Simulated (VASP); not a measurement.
Runs of VASP 6.6.1 on SbW2. Symmetry: Fm-3m, No. 225, cubic system. Conventional cell: a = 6.266 Å, b = 6.266 Å, c = 6.266 Å, α = 90.00°, β = 90.00°, γ = 90.00°. Around Sb (site symmetry m-3m) lie 8 W at 2.71 Å. Around W (site symmetry -43m) lie 4 Sb at 2.71 Å. The cell comes from a database or a generator and needn't be the stable form of this composition.

```csv
task,level,potentials or basis,cell,cutoff (eV),smearing,pressure (GPa),V0 (Å³/atom)
relaxation of cell and atoms,PW91,"VASP PAW PBE potentials, release 64 (Sb, W_sv)",relaxed,600,fermi-dirac 0.05 eV,0.0,20.63
relaxation of cell and atoms,LDA,"VASP PAW LDA potentials, release 64 (Sb, W_sv)",relaxed,600,fermi-dirac 0.05 eV,0.0,(a)
relaxation of the atoms,PBEsol,"VASP PAW PBE potentials, release 64 (Sb, W_sv)",atoms relaxed,520,methfessel-paxton 0.1 eV,-5.3,-
electric field gradients,r2SCAN,"VASP PAW PBE potentials, release 64 (Sb, W_sv)",as given,520,fermi-dirac 0.02 eV,-2.7,-
```

Alike in all rows: no spin polarisation; k mesh 7 × 7 × 7.

Fill in the values left out.

(a) 19.58.

Caveats: the PAW data sets were made with another functional, which shifts forces and pressure a little (some runs).

Cost: 4 timed runs behind this (inputs of 3 atoms) took 18 to 82 s of wall time each, on one MPI rank of Intel Xeon 6975P-C (Granite Rapids). Among them: PBEsol relaxation, 18 s; PW91 cell relaxation, 46 s; LDA cell relaxation, 56 s. Launch command: `mpirun -np 1 vasp_std > vasp.out`. Each time covers all that its run computed. The hosts were shared with other jobs, which can slow a run.

Refining the calculation:

There is a warning in the output of the VASP runs behind these results:

```
Your highest band is occupied at some k-points! Unless you are
performing a calculation for an insulator or semiconductor, without
unoccupied bands, you have included TOO FEW BANDS!! Please increase
the parameter NBANDS in file INCAR to ensure that the highest band
is unoccupied at all k-points. It is always recommended to include
a few unoccupied bands to accelerate the convergence of
molecular-dynamics runs (even for insulators or semiconductors),
since the presence of unoccupied bands improves wavefunction
prediction and helps to suppress 'band-crossings'.
```

With so few bands the highest one wasn't always empty. A run without an empty band can't tell whether further states should be occupied, and if they should, its results are off.

The runs in the next table were repeated with the change shown and all else as before. The warning no longer appears.

| run | change | quantity | first run | second run |
| --- | --- | --- | --- | --- |
| SbW2, PBEsol, 7×7×7 mesh | NBANDS default → 28 | pressure (GPa) | -5.27 | -5.24 |
| SbW2, LDA, 7×7×7 mesh | NBANDS default → 28 | relaxed volume per atom (Å³) | 19.58 | 19.59 |
| SbW2, r2SCAN, 7×7×7 mesh | NBANDS default → 28 | pressure (GPa) | -2.73 | -2.73 |
| SbW2, PW91, 7×7×7 mesh | NBANDS default → 28 | relaxed volume per atom (Å³) | 20.63 | 20.63 |

The values in the table hardly move, which could only be known by checking.

All runs used VASP 6.6.1, the later ones in a build with local bug fixes. The second runs took 19 s to 173 s each on one core of an Intel Xeon, on a shared host.
